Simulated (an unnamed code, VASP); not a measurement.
# SnS2 in two plane-wave programs, part 2 of 2

One calculation is typed for both programs; each brings its own data sets. How far apart do they land? The cell is taken from a series of runs on this material, whose earlier steps may have relaxed, scaled, displaced or heated it; both programs get it as it stands.

VASP 6.6.1 and the unnamed code.

So far: The structure; VASP: zone-centre phonons, PBE, pair 1.

## Step 3: unnamed code: zone-centre phonons, PBE, pair 1

Level of this step: the unnamed code beside VASP: Kohn-Sham DFT, plane waves, PBE (unnamed code).

The unnamed code runs on its PAW soft_1 files.

The same cell, functional and mesh now go to the unnamed code, which takes its cutoff from its data sets.

The input, input.yaml:

```yaml
crystal:
  lattice:
    - [3.6644609708, 0.0, 0.0]
    - [-1.8322304854, 3.1735162919, 0.0]
    - [0.0, 0.0, 29.504]
  atoms:
    - { symbol: Sn, position: [0.0, 0.0, 0.3389370933] }
    - { symbol: S, position: [0.3333333333, 0.6666666667, 0.3894778003] }
    - { symbol: S, position: [0.6666666667, 0.3333333333, 0.2883963863] }
  periodic: [true, true, false]
kpoints:
  mp_grid: { grid: [9, 9, 1] }
hamiltonian:
  xc: pbe
  pseudopotentials: { kind: paw, paw: { folder: soft_1 } }
scf:
  occupations: { method: fixed }
output:
  eigenvalues: true
phonons:
  method: dfpt
```

Command:

```sh
> dft run input.yaml --threads 4 --pin off --max-ram 16384MiB --backend cpu --events-out ev --progress --plain --runs-dir out
```

Numbers of over 12 decimals in the logs are rounded to 6 here.

What it wrote:

```text
Warning: crystal.symmetry: narrowed to the stabiliser of the run's FFT grids — unitary ops 12 → 6. A phonons.method: dfpt run fills in the rows of the dynamical matrix that it does not solve by its symmetry operations, which is exact only for operations that map its FFT grids onto themselves: filled in by any other, the frequencies could depend on the order in which like atoms are typed, or, by more than the grids' own error, on where the crystal sits among the grids' points. Excluded: 6 operations. The run can therefore solve more perturbations, solve them on more k-points, or both, and cost more. [rest of the remark cut]
Engine: dft, aarch64-unknown-linux-gnu
Pseudopotentials: kind: paw
Pseudopotential: Sn, paw, valence charge 14, recommended cutoff 420 eV (normal), soft_1/Sn.paw
Pseudopotential: S, paw, valence charge 6, recommended cutoff 420 eV (normal), soft_1/S.paw
Functional definition: PBE
  parameter kappa = 0.804
  parameter beta = 0.066725
  exchange = pbe_x(kappa = kappa, mu = beta*pi^2/3)
  correlation = pbe_c(beta = beta)
Crystal: 3 atoms, lattice volume = 343.109 Å³
Basis set: ecut = 420 eV, 6675 PW (Γ), exchange–correlation on 50×50×400 points (8 copies of the dense FFT grid, shifted against one another)
Bands: 17, of which v1, the nominal top of the filled ones, is band 13 counted from 1 (12 counted from 0)
Symmetry: 12 space group operations
k-points: 25 of 81 (irreducible under 2 space group operations, time reversal used)
Non-local potential: Sn, projectors of the file, l = 0: 2, l = 1: 2, l = 2: 2, l = 3: 1
Non-local potential: S, projectors of the file, l = 0: 2, l = 1: 2, l = 2: 1
PAW form: soft (Blöchl's): semilocal exchange-correlation on the pseudo side does not see the compensation charge
PAW one-centre angular grid: Sn, 590 points (default); XC on 64 Gauss nodes
PAW one-centre angular grid: S, 110 points (default); XC on 64 Gauss nodes
Initial density: superposition of atomic densities (neutral atoms: chi_scale 0, normalization atom)
Initial wavefunctions: pseudopotential atomic-orbital guess
Functional: x = pbe(κ = 0.804, μ = 0.219515), c = pbe(β = 0.066725)
SCF iter   1: F=—  HF=-7830.069068 eV  |F-HF|=—  |Δ(HF+E_count)|=         —  Δρ=1.80e-2  dr2=1.78e0  ethr=3.10e-3  ⟨swp⟩=8.2  Hψ=2762  notcnv=0  defer=45
preconditioner: auto → none  [insulator: Δε(μ)=2.089 eV  Ē_g=15.601 eV  n_scr=16 (ndim 8)  ℏωp=10.2 eV  f_vac=0.763  ε∞_Penn≈1.4]
SCF iter   2: F=—  HF=-7829.635514 eV  |F-HF|=—  |Δ(HF+E_count)|=   4.34e-1  Δρ=8.55e-3  dr2=3.97e-1  ethr=3.10e-3  ⟨swp⟩=5.0  Hψ=1401  notcnv=0  defer=44
SCF iter   3: F=—  HF=-7829.554877 eV  |F-HF|=—  |Δ(HF+E_count)|=   8.06e-2  Δρ=4.35e-3  dr2=6.53e-2  ethr=1.53e-3  ⟨swp⟩=4.7  Hψ=1013  notcnv=0  defer=49
SCF iter   4: F=—  HF=-7829.548881 eV  |F-HF|=—  |Δ(HF+E_count)|=   6.00e-3  Δρ=1.78e-3  dr2=7.48e-3  ethr=2.51e-4  ⟨swp⟩=3.8  Hψ=969  notcnv=0  defer=49
SCF iter   5: F=—  HF=-7829.548862 eV  |F-HF|=—  |Δ(HF+E_count)|=   1.89e-5  Δρ=3.30e-4  dr2=2.43e-4  ethr=2.88e-5  ⟨swp⟩=4.0  Hψ=811  notcnv=0  defer=49
SCF iter   6: F=—  HF=-7829.548950 eV  |F-HF|=—  |Δ(HF+E_count)|=   8.77e-5  Δρ=4.99e-5  dr2=6.45e-6  ethr=9.33e-7  ⟨swp⟩=2.5  Hψ=865  notcnv=0  defer=49
SCF iter   7: F=—  HF=-7829.548955 eV  |F-HF|=—  |Δ(HF+E_count)|=   4.89e-6  Δρ=1.76e-5  dr2=1.07e-6  ethr=2.48e-8  ⟨swp⟩=3.2  Hψ=986  notcnv=0  defer=49
SCF iter   8: F=—  HF=-7829.548936 eV  |F-HF|=—  |Δ(HF+E_count)|=   1.84e-5  Δρ=6.20e-6  dr2=1.08e-7  ethr=4.12e-9  ⟨swp⟩=2.5  Hψ=861  notcnv=0  defer=49
SCF iter   9: F=—  HF=-7829.548936 eV  |F-HF|=—  |Δ(HF+E_count)|=   3.50e-8  Δρ=7.32e-7  dr2=2.09e-9  ethr=4.17e-10  ⟨swp⟩=3.2  Hψ=906  notcnv=0  defer=49
SCF iter  10: F=—  HF=-7829.548936 eV  |F-HF|=—  |Δ(HF+E_count)|=   1.00e-9  Δρ=2.06e-7  dr2=1.64e-10  ethr=8.04e-12  ⟨swp⟩=3.9  Hψ=1024  notcnv=0  defer=49
SCF iter  11: F=-7829.548936 eV  HF=-7829.548936 eV  |F-HF|=2.55e-11  |Δ(HF+E_count)|=  7.73e-11  Δρ=1.57e-8  dr2=1.41e-12  ethr=1.00e-12  ⟨swp⟩=24.4  Hψ=5275  notcnv=0
SCF 1 converged in 11 iterations: F = -7829.548936 eV  dr2 = 1.41e-12
  greatest PAW one-centre occupation: 0.993 electrons in one spin orbital (limit 2), on the Sn atom at site 0 (counted from 0), in its partial waves of l = 2
DFPT response loops at Γ: preconditioner auto → none (the input reference at scf.mixing.eps_inf says where Resta's filter doesn't serve); β = 0.50; Broyden in place of MSR1
SCF converged after 11 iterations
Free energy (F): -7829.548936 eV
Harris-Foulkes:  -7829.548936 eV  (|F-HF|=2.55e-11)
Internal energy: -7829.548936 eV  (E = F + TS)
E sigma→0 (E₀):  -7829.548936 eV
Fermi energy:    -6.754616 eV
--- Per-component energies (eV) ---
  E_band       = -458.566610
  E_kinetic    = 378.364042
  E_local      = -33200.015988  (includes V_loc(G=0)·N_el)
  E_nonlocal   = 214.296351
  E_hartree    = 16369.453669
  E_xc         = -302.017419
  E_vxc        = -243.645353  (∫ρ·V_xc dr)
  E_paw        = -5589.094915  (= ΣΔE_a)
  E_vpaw       = -346.473427  (= ΣTr[D̂ρ^β])
  E_aug_tail   = 0.000293  (compensation charges beyond the density's cutoff)
  E_ewald      = 14299.465029
  E_smearing   = -0.000000  (= −TS)
  E_closure    = -0.000000  (closes the sum)
  Σ components = -7829.548936   (vs F -7829.548936, Δ=0.00e0)
--- Band table (eV; the first three rows and the last of 25) ---
  k-point 0: bands = [... 9 lower, -7.2097, -7.2097, -6.8366, -6.8366, -4.3401, -2.8866, -1.2889, -1.2889]
  k-point 1: bands = [... 9 lower, -7.5762, -7.5634, -7.3437, -6.7546, -3.9123, -2.2915, -1.4429, -1.0028]
  k-point 2: bands = [... 9 lower, -8.2687, -8.1392, -7.4289, -6.7962, -4.0184, -1.9038, -0.6873, -0.4586]
  k-point 24: bands = [... 9 lower, -9.7547, -8.6820, -7.8009, -7.0620, -4.0346, -1.1335, -0.4809, 0.0080]
--- Phonons (Γ-DFPT): 6 representative perturbations + reference, on 25 of 81 k-points (Σ response iterations 30) ---
  ASR residual: 2.856e-5 → 0.000e0 eV/Å²; symmetrization residual: 7.327e-6 eV/Å²
  The last average, over the group as it would stand without the narrowing to the FFT grids, took up to 3.014e-6 eV/Å² of the zone centre's force constants
  ASR residual per site (eV/Å²): 2.86e-5 2.01e-5 1.41e-5
  Γ frequencies (cm⁻¹): 0.00 0.00 0.00 188.18 188.18 198.28 198.28 300.82 350.06
  non-analytic LO–TO correction: not included (Born effective charges unavailable; polar crystals: no LO–TO splitting at Γ)
```

Wall time 27 s (4 threads of Arm Neoverse V2, shared host); peak memory 0.97 GiB.

## Step 4: Side by side

Known differences besides the potentials themselves: fixed occupations in the unnamed code, narrow Gaussian smearing in VASP; the unnamed code cuts the interaction across the vacuum, VASP repeats the sheet with a dipole correction (LDIPOL); the cutoff is 420 eV in the unnamed code and 500 eV in VASP. Total energies have different zeros and are not compared.

The two programs side by side:

```csv
quantity,unnamed code,VASP,difference
frequency 1 of the sorted lists (cm⁻¹),0.0,-54.1,+54.1
```

That frequency is where the two lists differ most. Here are all the zone-centre modes by rising frequency (cm⁻¹; imaginary ones negative). Three are rigid translations and should lie at zero:

```csv
program,modes
unnamed code,"0.0, 0.0, 0.0, 188.2, 188.2, 198.3, 198.3, 300.8, 350.1"
VASP,"-54.1, -0.5, -0.5, 187.1, 187.1, 197.4, 197.4, 301.1, 368.5"
```

Not compared: the zone-centre modes one by one (VASP has an acoustic mode far from zero). Where the cell holds vacuum, a pressure given here is an average over it and none of the material.

## Step 5: VASP: zone-centre phonons, PBE, pair 2

Second derivatives magnify differences that forces hide, and they need a tight electronic threshold.

The input, INCAR:

```
SYSTEM = SnS2
PREC = Accurate
ENCUT = 500
EDIFF = 1E-08
NELM = 120
ISMEAR = 0
SIGMA = 0.01
LREAL = .FALSE.
ALGO = Normal
GGA = PE
NBANDS = 19
LORBIT = 11
LWAVE = .FALSE.
LCHARG = .FALSE.
ISIF = 2
LDIPOL = .TRUE.
IDIPOL = 3
DIPOL = 0.5 0.5 0.339
LVHAR = .TRUE.
IBRION = 8
LASPH = .TRUE.
GGA_COMPAT = .FALSE.
EFERMI = MIDGAP
NELMDL = -8
KPAR = 2
```

The input, POSCAR:

```
SnS2
1.0
    3.6274462135      0.0000000000      0.0000000000
   -1.8137231068      3.2055720120      0.0000000000
    0.0000000000      0.0000000000     29.5040000000
Sn S
1 2
Direct
    0.0000000000      0.0000000000      0.3389370933
    0.3330308173      0.6660616346      0.3894780316
    0.6669691827      0.3339383654      0.2883961550
```

The input, KPOINTS:

```
Automatic mesh
0
Gamma
9 9 1
0 0 0
```

PAW data sets: Sn_d and S (PBE family, release 64).

Command:

```sh
> mpirun -np 2 vasp_std
```

What it wrote:

```text
[... set-up lines as in an earlier step ...]
 entering main loop
       N       E                     dE             d eps       ncg     rms          rms(c)
DAV:   1     0.184650948654E+03    0.18465E+03   -0.10493E+04  1134   0.101E+03
DAV:   2     0.102527900565E+02   -0.17440E+03   -0.16877E+03  1266   0.225E+02
DAV:   3    -0.130009712962E+02   -0.23254E+02   -0.23179E+02  1188   0.936E+01
DAV:   4    -0.137069219463E+02   -0.70595E+00   -0.70493E+00  1392   0.198E+01
[...]
DAV:  27    -0.132028025636E+02   -0.11488E-06   -0.63496E-10  1062   0.117E-04    0.423E-05
DAV:  28    -0.132028026024E+02   -0.38802E-07    0.14351E-11  1056   0.600E-05    0.226E-05
DAV:  29    -0.132028026099E+02   -0.74419E-08    0.23801E-10   971   0.355E-05
   1 F= -.13202803E+02 E0= -.13202803E+02  d E =0.000000E+00
 Linear response reoptimize wavefunctions to high precision
DAV:   1    -0.132028026120E+02   -0.20964E-08    0.27533E-10  1022   0.258E-05
DAV:   2    -0.132028026121E+02   -0.10368E-09    0.26507E-10   734   0.903E-06
[...]
RMM:  13    -0.101946733994E+00   -0.17773E-07   -0.31216E-08  2105   0.138E-05    0.206E-06
RMM:  14    -0.101946751942E+00   -0.17948E-07   -0.15248E-08  1851   0.179E-05    0.215E-06
RMM:  15    -0.101946748757E+00    0.31849E-08   -0.13955E-09  1913   0.111E-05    0.138E-06
 first order change of Fermi-energy  -0.39037E-01
 force on displaced ion       2 direction 2 :   0.000  -3.431   0.181
 Linear response progress:
  Degree of freedom:   6/  6
       N       E                     dE             d eps       ncg     rms          rms(c)
RMM:   1    -0.165355098580E+00   -0.16536E+00   -0.12517E-01  2282   0.216E+00
RMM:   2    -0.134021639113E+00    0.31333E-01   -0.12112E-02  1947   0.614E-01    0.227E-01
RMM:   3    -0.132503411662E+00    0.15182E-02   -0.26024E-03  1810   0.220E-01    0.113E-01
RMM:   4    -0.132396267953E+00    0.10714E-03   -0.32977E-04  1837   0.975E-02    0.445E-02
[...]
RMM:  23    -0.132904412863E+00   -0.76037E-07   -0.87691E-08  1802   0.846E-06    0.342E-07
RMM:  24    -0.132904425164E+00   -0.12301E-07   -0.73412E-08  1417   0.625E-06    0.231E-07
RMM:  25    -0.132904432605E+00   -0.74403E-08   -0.85071E-08  1425   0.605E-06    0.726E-08
 first order change of Fermi-energy   0.19090E+00
 force on displaced ion       2 direction 3 :  -0.000   0.174 -11.558
 Linear response finished
```

Parts of OUTCAR (step 5):

```text
  Total        1.0311029      0.1906407     -0.0444001     -0.0000000      0.0026213     -0.0000000
  in kB        4.8153203      0.8903049     -0.2073516     -0.0000000      0.0122418     -0.0000000
  external PRESSURE =       1.8327579 kB  Pullay stress =       0.0000000 kB

 POSITION                                       TOTAL-FORCE (eV/Angst)
 -----------------------------------------------------------------------------------
      0.00000      0.00000     10.00000         0.000000      0.000000      0.000000
     -0.00000      2.13511     11.49116        -0.000000      0.000802     -0.006846
      1.81372      1.07046      8.50884         0.000000     -0.000802      0.006846
 -----------------------------------------------------------------------------------
    total drift:                               -0.000000      0.000000      0.000085

[... 2 further parts left out ...]
```

## Step 6: unnamed code: zone-centre phonons, PBE, pair 2

The same cell, functional and mesh now go to the unnamed code, which takes its cutoff from its data sets.

The cell is taken from a series of runs on this material, whose earlier steps may have relaxed, scaled, displaced or heated it; both programs get it as it stands.

input.yaml, the sections that differ from step 3:

```yaml
crystal:
  lattice:
    - [3.6274462135, 0.0, 0.0]
    - [-1.8137231068, 3.205572012, 0.0]
    - [0.0, 0.0, 29.504]
  atoms:
    - { symbol: Sn, position: [0.0, 0.0, 0.3389370933] }
    - { symbol: S, position: [0.3330308173, 0.6660616346, 0.3894780316] }
    - { symbol: S, position: [0.6669691827, 0.3339383654, 0.288396155] }
  periodic: [true, true, false]
# kpoints, hamiltonian, scf, output, phonons: as in step 3
```

Command:

```sh
> dft run input.yaml --threads 4 --pin off --max-ram 16384MiB --backend cpu --events-out ev --progress --plain --runs-dir out
```

What it wrote:

```text
[...]
Crystal: 3 atoms, lattice volume = 343.074 Å³
Basis set: ecut = 420 eV, 6667 PW (Γ), exchange–correlation on 50×50×400 points (8 copies of the dense FFT grid, shifted against one another)
Bands: 17, of which v1, the nominal top of the filled ones, is band 13 counted from 1 (12 counted from 0)
Symmetry: 4 space group operations
[...]
k-point 2: bands = [... 9 lower, -8.3034, -8.0483, -7.4155, -6.7324, -3.9766, -1.8223, -0.7657, -0.3715]
  k-point 24: bands = [... 9 lower, -9.7789, -8.6401, -7.7924, -7.0764, -4.1026, -1.1658, -0.5386, -0.0798]
[...]
ASR residual: 4.595e-4 → 0.000e0 eV/Å²; symmetrization residual: 6.844e-6 eV/Å²
[...]
ASR residual per site (eV/Å²): 4.60e-4 7.11e-5 6.80e-5
  Γ frequencies (cm⁻¹): 0.00 0.00 0.00 186.45 189.92 192.69 203.41 300.85 350.25
[...]
[key lines of the parts left out:]
SCF converged after 11 iterations
Free energy (F): -7829.544654 eV
Fermi energy:    -6.703219 eV
```

Run time: 37 s. Hardware: 4 threads of Arm Neoverse V2, shared host; peak memory 0.95 GiB.

## Step 7: Differences

Both answers:

| quantity | unnamed code | VASP | difference |
| --- | --- | --- | --- |
| frequency 1 of the sorted lists (cm⁻¹) | 0.0 | -54.1 | +54.1 |

That frequency is where the two lists differ most. Here are all the zone-centre modes by rising frequency (cm⁻¹; imaginary ones negative). Three are rigid translations and should lie at zero:

| program | modes |
| --- | --- |
| unnamed code | 0.0, 0.0, 0.0, 186.4, 189.9, 192.7, 203.4, 300.9, 350.2 |
| VASP | -54.1, -0.5, -0.4, 185.4, 188.9, 191.6, 202.3, 301.3, 368.6 |

Not compared: the zone-centre modes one by one (VASP has an acoustic mode far from zero). Where the cell holds vacuum, a pressure given here is an average over it and none of the material.

## Step 8: Results

| Quantity | Value |
| --- | --- |
| difference in frequency 1 of the sorted lists (zone-centre phonons, PBE, pair 1) | 54 cm⁻¹ |
| difference in frequency 1 of the sorted lists (zone-centre phonons, PBE, pair 2) | 54 cm⁻¹ |

What this shows: The difference in frequency 1 of the sorted lists is 54 cm⁻¹ (zone-centre phonons, PBE, pair 1). What causes the difference of the zone-centre phonons, PBE, pair 1 pair stays open here. What causes the difference of the zone-centre phonons, PBE, pair 2 pair stays open here. Such differences can come from data sets, numerical settings and the points named under the comparisons, not from the functional's error against experiment.

## Correction: the dipole correction in a response run

The input of VASP's phonon run in step 5 combines linear response (IBRION = 8) with the dipole correction (LDIPOL). VASP doesn't warn of that, but in this version the combination can spoil the modes that move atoms along the normal. The modes show it: a free slab can be moved in any direction at no cost, so three of them must be zero, yet only two lie within 10 cm⁻¹ of zero.

The rerun leaves the dipole correction out. Changes to INCAR:

```diff
-LDIPOL = .TRUE.
-IDIPOL = 3
-DIPOL = 0.5 0.5 0.339
-LVHAR = .TRUE.
-KPAR = 2
+KPAR = 8
```

KPAR shares the k points among the ranks. Before and after:

| run | LDIPOL |
| --- | --- |
| first run | on |
| rerun | off |
| finite displacements | on |

The modes in cm⁻¹, with imaginary ones negative and each column sorted, so that a row need not be the same vibration throughout:

| no. | first run | rerun | finite displacements | unnamed code, unchanged |
| --- | --- | --- | --- | --- |
| 1 | -54.1 | -0.5 | -0.3 | 0.0 |
| 2 | -0.5 | -0.4 | -0.3 | 0.0 |
| 3 | -0.4 | -0.3 | -0.1 | 0.0 |
| 4 | 185.4 | 185.4 | 185.3 | 186.4 |
| 5 | 188.9 | 188.9 | 188.8 | 189.9 |
| 6 | 191.6 | 191.5 | 191.4 | 192.7 |
| 7 | 202.3 | 202.3 | 202.2 | 203.4 |
| 8 | 301.3 | 301.0 | 301.0 | 300.9 |
| 9 | 368.6 | 350.9 | 351.4 | 350.2 |

Finite displacements (IBRION = 6) are an independent check, and do work with the dipole correction. Row by row, the rerun and that check differ by at most 0.5 cm⁻¹. The first run was on 2 MPI ranks of Intel Xeon Platinum 8259CL at 2.50GHz (Skylake/Cascade Lake), shared host. The new runs used another build of VASP 6.6.1, on 8 MPI ranks of AMD EPYC (Zen 3) in a virtual machine, shared host.

Other runs of this study shared this setting, and were rerun too (modes are numbered from the lowest):

| run | quantity | first | rerun |
| --- | --- | --- | --- |
| PBE phonon run, first cell vector 3.664 Å | mode 1 (cm⁻¹) | -54.1 | -0.5 |
|  | mode 9 (cm⁻¹) | 368.5 | 350.7 |

Row by row, the first run and the rerun differ most at no. 1 (-54.1 against -0.5 cm⁻¹) and no. 9 (368.6 against 350.9 cm⁻¹). Row by row, the rerun and the unnamed code differ by at most 1.2 cm⁻¹. The new values replace the first ones. The other numbers above are still those of the first settings.

[Lines on the potential files, build, host, timing and source positions are cut from VASP's logs without a mark.]

[Logs are printed without paths, hosts, clocks, repeated set-up lines and the standing remarks that a program may print on its own settings, such as how far it seeks lower states.]

[Hosts, paths, dates, database ids (printed as entryN), source tags and the programs' standing remarks are cut or masked in the printed files.]

[VASP runs that did not converge can be left out without a line of their own.]
